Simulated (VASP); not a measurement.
Set up this calculation in VASP 6.6.1, as the native input.

```yaml
Task: G0W0 quasiparticle levels
Functional: LDA
Potentials_or_basis: VASP PAW LDA potentials, release 64 (Zr_sv_GW, Se_GW)
Cutoff: 500 eV
k_mesh: 3 × 3 × 2
Occupations: gaussian, width 0.01 eV
Spin: no spin polarisation
Dipole_correction: no
GW_scheme: G0W0
GW_iterations: 1
Cutoff_of_the_response_function: 60
Frequency_points: 48
Empty_bands: 44
Further_INCAR_settings: ALGO = EVGW0; EDIFF = 1e-08; NBANDS = 56
```

ZrSe2:

```
CELL_PARAMETERS angstrom
3.78939 0.00000 0.00000
-1.89469 3.28170 0.00000
0.00000 0.00000 6.18068
ATOMIC_POSITIONS crystal
Zr 0.00000 0.00000 0.00000
Se 0.33333 0.66667 0.25375
Se 0.66667 0.33333 0.74625
```

These files were run (other wordings do the same):

POSCAR

```
ZrSe2
1.0
    3.7893855234      0.0000000000      0.0000000000
   -1.8946927617      3.2817041280      0.0000000000
    0.0000000000      0.0000000000      6.1806783487
Zr Se
1 2
Direct
    0.0000000000      0.0000000000      0.0000000000
    0.3333333333      0.6666666667      0.2537453251
    0.6666666667      0.3333333333      0.7462546749
```

INCAR.step1

```
SYSTEM = ZrSe2
PREC = Accurate ; ENCUT = 500
EDIFF = 1E-8 ; ISMEAR = 0
SIGMA = 0.01 ; LREAL = .False.
LASPH = .True. ; NELM = 80
ALGO = Normal ; LWAVE = .True.
LCHARG = .False. ; GGA = CA
```

INCAR.step2

```
SYSTEM = ZrSe2
PREC = Accurate ; ENCUT = 500
EDIFF = 1E-8 ; ISMEAR = 0
SIGMA = 0.01 ; LREAL = .False.
LASPH = .True. ; NELM = 1
ALGO = Exact ; LWAVE = .True.
LCHARG = .False. ; GGA = CA
NBANDS = 56 ; LOPTICS = .True.
ISTART = 1
```

INCAR.step3

```
SYSTEM = ZrSe2
PREC = Accurate ; ENCUT = 500
EDIFF = 1E-8 ; ISMEAR = 0
SIGMA = 0.01 ; LREAL = .False.
LASPH = .True. ; ALGO = EVGW0
LWAVE = .False. ; LCHARG = .False.
GGA = CA ; NELMGW = 1
NBANDS = 56 ; ENCUTGW = 60.0
NOMEGA = 48 ; PRECFOCK = Fast
ISTART = 1 ; NBANDSGW = 20
```

KPOINTS

```
regular mesh
0
Gamma
  3 3 2
  0 0 0
```

Potentials or basis: VASP PAW LDA potentials, release 64 (Zr_sv_GW, Se_GW).

The run is started by

```console
$ cat potpaw_LDA.64/Zr_sv_GW/POTCAR potpaw_LDA.64/Se_GW/POTCAR > POTCAR
$ cp INCAR.step1 INCAR
$ mpirun -np 1 vasp_std > vasp.out
$ cp INCAR.step2 INCAR
$ mpirun -np 1 vasp_std > vasp.out
$ cp INCAR.step3 INCAR
$ mpirun -np 1 vasp_std > vasp.out
```

It gave:

The quasiparticle gap is 1.18 eV and the least direct quasiparticle gap is 1.86 eV. The band gap of the starting levels on the mesh is 0.38 eV and the least direct gap of the starting levels on the mesh is 0.86 eV.

Caveat: the k points lie up to 0.64 Å⁻¹ apart; screening cutoff and mesh are small and nothing is extrapolated, so the quasiparticle values aren't converged.

Run time: 4.8 min on 1 thread of Intel Xeon 8259CL (shared host), peak memory 0.76 GiB.

Follow-up:

There is a warning in the output of the VASP run above:

```
Automatic setting of frequency mesh for GW failed. Frequency mesh
properly not suitable for determining QP energies. Consider
increasing number of kpoints.
```

The frequency grid, with NOMEGA = 48 and OMEGAMAX left to VASP, is too coarse for a Kohn–Sham gap of 0.38 eV. By default VASP stretches the grid to reach the deepest valence level, and Zr_sv_GW holds deep semicore states, so few points are left for the transitions near the gap. The warning speaks of k-points, but it appears when OMEGAMAX/NOMEGA is more than about half the Kohn–Sham gap, and a denser frequency grid ends it on the same k mesh.

The run was repeated with these lines in the INCAR, and nothing else changed:

```
NOMEGA = 176
OMEGAMAX = 30
```

The warning no longer appears. A third run, with NOMEGA = 272, tests whether that is enough.

|  | first run | second run | third run |
| --- | --- | --- | --- |
| quasiparticle gap (eV) | 1.18 | 0.95 | 0.93 |
| least direct quasiparticle gap (eV) | 1.86 | 1.59 | 1.58 |

The coarse grid made the gap 0.23 eV wider than the second run's. Refining further moves it by only 0.02 eV, so about 0.93 eV is the value to keep from these settings. The k mesh, the bands and the response cutoff are unchanged, so this says nothing about their convergence.

All runs used VASP 6.6.1, the later ones in a build with local bug fixes that don't change this comparison. The second took 118 s on one core of an Intel Xeon 6975P-C, on a shared host.
